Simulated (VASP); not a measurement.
Runs of VASP 6.6.1 on Mg3NbO2. The structure is that of space group P-6m2 (No. 187), or close to it. The cells are those of the table. 

```tsv
task	potentials or basis	cell	k mesh	cutoff (eV)	second run	gap on the mesh (eV)	pressure (GPa)	largest force (eV/Å)
single point	VASP PAW PBE potentials, release 64 (Mg, Nb_sv, O)	a = 4.741, b = 4.741, c = 4.213 Å, angles 90.0, 90.0, 120.0°, 6 atoms	6 × 6 × 4	520	-	none	(a)	6.29
single point	VASP PAW PBE potentials, release 64 (Mg, Nb_sv, O)	a = 6.403, b = 6.403, c = 3.986 Å, angles 90.0, 90.0, 120.0°, 6 atoms	6 × 6 × 4	520	-	none	0.0	0.01
single point	VASP PAW PBE potentials, release 64 (Mg_sv, Nb_sv, O)	a = 4.741, b = 4.741, c = 4.213 Å, angles 90.0, 90.0, 120.0°, 6 atoms	6 × 6 × 4	600	valence_matched	none	(b)	6.04
relaxation of cell and atoms	VASP PAW PBE potentials, release 64 (Mg, Nb_sv, O)	relaxed from a = 4.741, b = 4.741, c = 4.213 Å, angles 90.0, 90.0, 120.0°, 6 atoms	6 × 6 × 4	600	-	none	0.0	0.03
single point	VASP PAW PBE potentials, release 64 (Mg, Nb_sv, O)	a = 6.359, b = 6.359, c = 4.029 Å, angles 90.0, 90.0, 120.0°, 6 atoms	6 × 6 × 10	520	-	none	-0.2	0.01
```

Alike in all rows: level PBE; no spin polarisation; smearing gaussian 0.1 eV.

Task: Fill in the values left out.

Result: (a) 69.0; (b) 67.4.

Caveats: some runs use coarse meshes; an odd number of electrons without spin polarisation forces a metal; a magnetic or distorted state may lie lower; the cutoff is under 1.25 times the usual one of these potentials, so pressure, stress and relaxed cells hold a basis-set (Pulay) error (some runs).

A k mesh can miss the band edges, and the runs leave out spin-orbit coupling on Nb.

A gap of «none» marks levels without a gap at the run's occupations.

The runs don't all hold the same shells in valence.

Refining the calculation:

There is a fault in the input of one of the VASP runs behind these results (Mg3NbO2, PBE, 6×6×4 mesh, Mg_sv Nb_sv). ENCUT = 600 eV leaves little margin over the default cutoff (ENMAX) of the Mg_sv potential. An incomplete basis shows most in the stress, where it acts as a false pressure (Pulay stress), and so also in a relaxed cell. The usual choice for stresses is about 1.3 times the largest ENMAX.

The run was repeated with this line in the INCAR, all else as before:

```
ENCUT = 650
```

|  | first run | second run |
| --- | --- | --- |
| pressure (GPa) | 67.41 | 66.99 |
| largest force on an atom (eV/Å) | 6.036 | 6.033 |

With the change the pressure falls by 0.42 GPa. As far as this setting goes, the second run's values are the better ones. The other settings and the input cell are as before, and weren't tested.

Both runs used VASP 6.6.1, the later one in a build with local bug fixes that don't change this comparison. The second took 64 s on one core of an Intel Xeon 6975P-C, on a shared host.

The runs were launched with `mpirun -np 1 vasp_std > vasp.out`.
